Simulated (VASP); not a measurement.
# TiN in VASP: relaxation of the atoms with PBE+D3(BJ)

Aim: the relaxation of the atoms of TiN with PBE+D3(BJ).

All numbers are computed with VASP 6.6.1; they aren't measurements. Logs are shortened: lines on timing, memory, paths and dates and some standing lists are left out, and cuts for length are marked.

## (1) The cell of the first run

The cell holds a slab with vacuum, 6 atoms: a = 2.974 Å, b = 2.974 Å, c = 18.205 Å, α = 90.00°, β = 90.00°, γ = 90.00°.

## (2) Relaxation of the atoms, PBE+D3(BJ)

INCAR

```
  ALGO = Normal
  DIPOL = 0.5 0.5 0.500
  EDIFF = 1E-6
  EDIFFG = -0.03
  ENCUT = 520
  GGA = PE
  IBRION = 2
  IDIPOL = 3
  ISIF = 2
  ISMEAR = 0
  IVDW = 12
  LASPH = T
  LCHARG = F
  LDIPOL = T
  LREAL = F
  LWAVE = F
  NELM = 60
  NSW = 70
  PREC = Accurate
  SIGMA = 0.1
```

KPOINTS

```
k-points
0
Gamma
  10 10 1
```

POSCAR

```
TiN
1.0
    2.9736794933      0.0000000000      0.0000000000
    0.0000000000      2.9736794933      0.0000000000
    0.0000000000      0.0000000000     18.2054178696
Ti N
3 3
Selective dynamics
Direct
    0.5000000000      0.5000000000      0.3845009244  F F F
    0.0000000000      0.0000000000      0.5000000000  T T T
    0.5000000000      0.5000000000      0.6154990756  T T T
    0.0000000000      0.0000000000      0.3845009244  F F F
    0.5000000000      0.5000000000      0.5000000000  T T T
    0.0000000000      0.0000000000      0.6154990756  T T T
```

Potentials or basis: VASP PAW PBE potentials, release 64 (Ti_sv, N).

On the command line:

```sh
$ cat potpaw_PBE.64/Ti_sv/POTCAR potpaw_PBE.64/N/POTCAR > POTCAR
$ mpirun -np 1 vasp_std > vasp.out
```

OUTCAR:

```text
EDIFF = 1E-6
   EDIFFG = -0.03
   ENCUT = 520
   GGA = PE
   IBRION = 2
   ISIF = 2
   ISMEAR = 0
   IVDW = 12
   LASPH = T
   LREAL = F
   NELM = 60
   NSW = 70
   PREC = Accurate
 IVDW          = 12

 ion  position               nearest neighbor table
   1  0.500  0.500  0.385-   4 2.10   4 2.10   4 2.10   4 2.10   5 2.10
   2  0.000  0.000  0.500-   5 2.10   5 2.10   5 2.10   5 2.10   6 2.10   4 2.10
   3  0.500  0.500  0.615-   6 2.10   6 2.10   6 2.10   6 2.10   5 2.10
   4  0.000  0.000  0.385-   1 2.10   1 2.10   1 2.10   1 2.10   2 2.10
   5  0.500  0.500  0.500-   2 2.10   2 2.10   2 2.10   2 2.10   3 2.10   1 2.10
   6  0.000  0.000  0.615-   3 2.10   3 2.10   3 2.10   3 2.10   2 2.10

  LATTYP: Found a simple tetragonal cell.
 ALAT       =     2.9736794933
 C/A-ratio  =     6.1221856325

  Lattice vectors:

 A1 = (   2.9736794933,   0.0000000000,   0.0000000000)
 A2 = (   0.0000000000,   2.9736794933,   0.0000000000)
 A3 = (   0.0000000000,   0.0000000000,  18.2054178696)

Analysis of symmetry for initial positions (statically):
=====================================================================
 Subroutine PRICEL returns:
 Original cell was already a primitive cell.

 Routine SETGRP: Setting up the symmetry group for a
 simple tetragonal supercell.

 Subroutine GETGRP returns: Found 16 space group operations
 (whereof 16 operations were pure point group operations)
 out of a pool of 16 trial point group operations.

The static configuration has the point symmetry D_4h.

Analysis of symmetry for dynamics (positions and initial velocities):
=====================================================================
 Subroutine PRICEL returns:
 Original cell was already a primitive cell.

 Routine SETGRP: Setting up the symmetry group for a
 simple tetragonal supercell.

 Subroutine GETGRP returns: Found 16 space group operations
 (whereof 16 operations were pure point group operations)
 out of a pool of 16 trial point group operations.

The dynamic configuration has the point symmetry D_4h.

Analysis of constrained symmetry for selective dynamics:
=====================================================================
 Subroutine PRICEL returns:
 Original cell was already a primitive cell.

 Routine SETGRP: Setting up the symmetry group for a
 simple tetragonal supercell.

 Subroutine GETGRP returns: Found  8 space group operations
 (whereof  8 operations were pure point group operations)
 out of a pool of 16 trial point group operations.

The constrained configuration has the point symmetry C_4v.

 Subroutine INISYM returns: Found  8 space group operations
 (whereof  8 operations are pure point group operations),
 and found     1 'primitive' translations

----------------------------------------------------------------------------------------

                                     Primitive cell

  volume of cell :     160.9863

  direct lattice vectors                    reciprocal lattice vectors
     2.973679493  0.000000000  0.000000000     0.336283719  0.000000000  0.000000000
     0.000000000  2.973679493  0.000000000     0.000000000  0.336283719  0.000000000
     0.000000000  0.000000000 18.205417870     0.000000000  0.000000000  0.054928703

  length of vectors
     2.973679493  2.973679493 18.205417870     0.336283719  0.336283719  0.054928703

  position of ions in fractional coordinates (direct lattice)
     0.500000000  0.500000000  0.384500924
     0.000000000  0.000000000  0.500000000
     0.500000000  0.500000000  0.615499076
     0.000000000  0.000000000  0.384500924
     0.500000000  0.500000000  0.500000000
     0.000000000  0.000000000  0.615499076

  ion indices of the primitive-cell ions
   primitive index   ion index
                 1           1
                 2           2
                 3           3
                 4           4
                 5           5
                 6           6

[... 59 lines left out ...]
   ISTART =      0    job   : 0-new  1-cont  2-samecut
   ICHARG =      2    charge: 1-file 2-atom 10-const
   ISPIN  =      1    spin polarized calculation?
   LNONCOLLINEAR =      F non collinear calculations
   LSORBIT =      F    spin-orbit coupling
   LASPH  =      T    aspherical Exc in radial PAW
   ENCUT  =  520.0 eV  38.22 Ry    6.18 a.u.   5.53  5.53 33.85*2*pi/ulx,y,z
   NELM   =     60;   NELMIN=  2; NELMDL= -5     # of ELM steps
   EDIFF  = 0.1E-05   stopping-criterion for ELM
   LREAL  =      F    real-space projection
   EDIFFG = -.3E-01   stopping-criterion for IOM
   NSW    =     70    number of steps for IOM
   IBRION =      2    ionic relax: 0-MD 1-quasi-New 2-CG
   NFREE  =      1    steps in history (QN), initial steepest desc. (CG)
   ISIF   =      2    stress and relaxation
   ISYM   =      2    0-nonsym 1-usesym 2-fastsym
   POTIM  = 0.5000    time-step for ionic-motion
   TEBEG  =    0.0;   TEEND  =   0.0 temperature during run
   PSTRESS=    0.0 pullay stress
   NELECT =      51.0000    total number of electrons
   NUPDOWN=      -1.0000    fix difference up-down
   EMIN   =  10.00;   EMAX   =-10.00  energy-range for DOS
   EFERMI =   0.00;   METHOD = LEGACY
   ISMEAR =     0;   SIGMA  =   0.10  broadening in eV -4-tet -1-fermi 0-gaus
   EFERMI_NEDOS =   21; number of points for ismear=-14 and -15
   IALGO  =     38    algorithm
   IMIX   =      4    mixing-type and parameters
     AMIX     =   0.40;   BMIX     =  1.00
     AMIX_MAG =   1.60;   BMIX_MAG =  1.00
  volume/ion in A,a.u.               =      26.83       181.06
  Fermi-wavevector in a.u.,A,eV,Ry     =   1.116011  2.108955 16.945799  1.245481
  Thomas-Fermi vector in A             =   2.252621
   LORBIT       =      0    0 simple, 1 ext, 2 COOP (PROOUT), +10 PAW based schemes
   GGA     = PE    functional components
   LHFCALC =     F    Hartree Fock is set to
   AEXX    =    0.0000 exact exchange contribution
   IVDW    =    12    specifies the selected vdW correction
   LEPSILON=     F    determine dielectric tensor
   LRPA    =     F    only Hartree local field effects (RPA)
 conjugate gradient relaxation of ions
 non-spin polarized calculation
 Gauss-broadening in eV      SIGMA  =   0.10
  energy-cutoff  :      520.00
  volume of cell :      160.99
 maximum number of plane-waves:      4373
 NGX is ok and might be reduce to    24
   NGX = 11   NGY = 11   NGZ = 67

--------------------------------------- Ionic step        1  -------------------------------------------

 number of electron      50.9999988 magnetization

 Free energy of the ion-electron system (eV)
  ---------------------------------------------------
  ext. energy  EPLUGINS =         0.00000000
  ---------------------------------------------------
  free energy    TOTEN  =       -57.24056967 eV

  energy without entropy =      -57.22447627  energy(sigma->0) =      -57.23252297

------------------------ aborting loop because EDIFF is reached ----------------------------------------

 Edisp (eV)   -1.89137

 E8    (eV) :    -0.8306
[... 29 lines left out ...]
  FREE ENERGIE OF THE ION-ELECTRON SYSTEM (eV)
  ---------------------------------------------------
  free  energy   TOTEN  =       -59.1319440549 eV

  energy  without entropy=      -59.1158506571  energy(sigma->0) =      -59.12389736

 dipolmoment           0.000000      0.000000     -0.009381 electrons x Angstroem

--------------------------------------- Ionic step        2  -------------------------------------------

 number of electron      50.9999989 magnetization

------------------------ aborting loop because EDIFF is reached ----------------------------------------
[... 77 lines left out ...]
  FREE ENERGIE OF THE ION-ELECTRON SYSTEM (eV)
  ---------------------------------------------------
  free  energy   TOTEN  =       -59.2957475404 eV

  energy  without entropy=      -59.2781764761  energy(sigma->0) =      -59.28696201

[... ionic steps 4 to 8 ...]

--------------------------------------- Ionic step        9  -------------------------------------------

 number of electron      50.9999987 magnetization

------------------------ aborting loop because EDIFF is reached ----------------------------------------
[... 41 lines left out ...]
 number of electron      50.9999987 magnetization

------------------------ aborting loop because EDIFF is reached ----------------------------------------

 vacuum level on the upper side and lower side of the slab       (xc-potential included)         0.014        -0.545

 Edisp (eV)   -1.91326

 E8    (eV) :    -0.8423

  FORCE on cell =-STRESS in cart. coord.  units (eV):
  Direction    XX          YY          ZZ          XY          YZ          ZX
  --------------------------------------------------------------------------------------
  -------------------------------------------------------------------------------------
  Total      -3.60852    -3.60852    -0.15190     0.00000     0.00000     0.00000
  in kB     -35.91296   -35.91296    -1.51175     0.00000     0.00000     0.00000
  external pressure =      -24.45 kB  Pullay stress =        0.00 kB
[... 27 lines left out ...]
--------------------------------------- Ionic step       11  -------------------------------------------

 number of electron      50.9999986 magnetization

 dipolmoment           0.000000      0.000000      0.022624 electrons x Angstroem

 Free energy of the ion-electron system (eV)
  ---------------------------------------------------
  ext. energy  EPLUGINS =         0.00000000
  ---------------------------------------------------
  free energy    TOTEN  =       -57.40254670 eV

  energy without entropy =      -57.38430921  energy(sigma->0) =      -57.39342795

 E-fermi :   2.3182     XC(G=0):  -5.6037

 val. band max:        2.2769821380   @ k =   0.1000   0.0000   0.0000
 cond. band min:       2.3209661690   @ k =   0.1000   0.0000   0.0000
 fundamental gap:      0.0439840310
 Fermi energy:         2.3181685850

 k-point     1 :       0.0000    0.0000    0.0000
  band No.  band energies     occupation
      1     -55.6605      2.00000
      2     -55.5056      2.00000
      3     -55.2817      2.00000
      4     -32.1368      2.00000
      5     -31.9580      2.00000
      6     -31.7364      2.00000
[... 682 lines left out ...]
     29       3.5791      0.00000
     30       4.7237      0.00000

------------------------ aborting loop because EDIFF is reached ----------------------------------------

 vacuum level on the upper side and lower side of the slab       (xc-potential included)        -0.024        -0.555

 Edisp (eV)   -1.91368

 E8    (eV) :    -0.8424

  FORCE on cell =-STRESS in cart. coord.  units (eV):
  Direction    XX          YY          ZZ          XY          YZ          ZX
  --------------------------------------------------------------------------------------
  -------------------------------------------------------------------------------------
  Total      -3.60066    -3.60066    -0.06400     0.00000     0.00000    -0.00000
  in kB     -35.83473   -35.83473    -0.63697     0.00000     0.00000    -0.00000
  external pressure =      -24.10 kB  Pullay stress =        0.00 kB
[... 21 lines left out ...]
  FREE ENERGIE OF THE ION-ELECTRON SYSTEM (eV)
  ---------------------------------------------------
  free  energy   TOTEN  =       -59.3162260326 eV

  energy  without entropy=      -59.2979885450  energy(sigma->0) =      -59.30710729

 reached required accuracy - stopping structural energy minimisation

 vacuum level on the upper side and lower side of the slab         5.062         4.521
```

It took 17 min on 1 thread of Intel Xeon Platinum 8259CL at 2.50GHz (Skylake/Cascade Lake), shared host; peak memory 0.33 GiB.

What came out:

- Free energy: -59.3162 eV
- Energy gained by relaxing: 30.7 meV/atom
- Ionic steps: 11
- Dispersion energy per atom: -0.319 eV

The path:
```csv
step,energy change (eV),largest force on free atoms (eV/Å),pressure (GPa)
1,0.0000,1.7242,-3.45
2,-0.1519,0.5324,-3.11
3,-0.1638,0.5448,-2.97
4,-0.1764,0.1974,-3.05
5,-0.1779,0.1743,-3.07
6,-0.1803,0.1480,-2.94
7,-0.1821,0.1763,-2.66
8,-0.1836,0.0883,-2.54
9,-0.1840,0.0811,-2.46
10,-0.1840,0.0835,-2.44
11,-0.1843,0.0215,-2.41
```

Final structure:
```
Ti N
1.0
     2.97368    0.00000    0.00000
     0.00000    2.97368    0.00000
     0.00000    0.00000   18.20542
Ti N
3 3
Cartesian
  1.4868 1.4868 7.0000
  0.0000 0.0000 9.0696
  1.4868 1.4868 11.0497
  0.0000 0.0000 7.0000
  1.4868 1.4868 9.0350
  0.0000 0.0000 11.2584
```

Levels at points of the mesh, in eV from the Fermi level:
| k point | band 21 | band 22 | band 23 | band 24 | band 25 | band 26 | band 27 | band 28 | band 29 | band 30 |
| --- | --- | --- | --- | --- | --- | --- | --- | --- | --- | --- |
| (0.00, 0.00, 0.00) | -2.94 | -2.50 | -2.50 | -2.01 | -2.01 | -1.86 | -0.85 | -0.15 | 0.00 | 0.00 |
| (0.50, 0.00, 0.00) | -5.10 | -4.85 | -4.70 | -4.42 | 0.84 | 0.98 | 1.16 | 1.51 | 1.53 | 1.68 |
| (0.50, 0.50, 0.00) | -3.88 | -3.88 | -3.74 | -2.47 | -2.11 | -2.11 | 0.45 | 0.45 | 1.26 | 2.41 |

In VASP's log, the TOTEN of an electronic step leaves out the dispersion correction, which the final TOTEN includes.

A second look at the settings:

The output of the VASP run above holds a warning:

```
Your highest band is occupied at some k-points! Unless you are
performing a calculation for an insulator or semiconductor, without
unoccupied bands, you have included TOO FEW BANDS!! Please increase
the parameter NBANDS in file INCAR to ensure that the highest band
is unoccupied at all k-points. It is always recommended to include
a few unoccupied bands to accelerate the convergence of
molecular-dynamics runs (even for insulators or semiconductors),
since the presence of unoccupied bands improves wavefunction
prediction and helps to suppress 'band-crossings'.
```

With 30 bands the highest one wasn't always empty. A run without an empty band can't tell whether further states should be occupied, and if they should, its results are off.

So the calculation was run again with this line in the INCAR, and nothing else changed:

```
NBANDS = 42
```

The warning no longer appears.

|  | first run | second run |
| --- | --- | --- |
| energy per atom, σ → 0 (eV) | -9.8845 | -9.8845 |
| pressure (GPa) | -2.41 | -2.41 |

Here the values hardly move, which could only be known by checking.

Both runs used VASP 6.6.1, the later one in a build with local bug fixes. The second took 11 min on one core of an Intel Xeon 6975P-C, on a shared host.
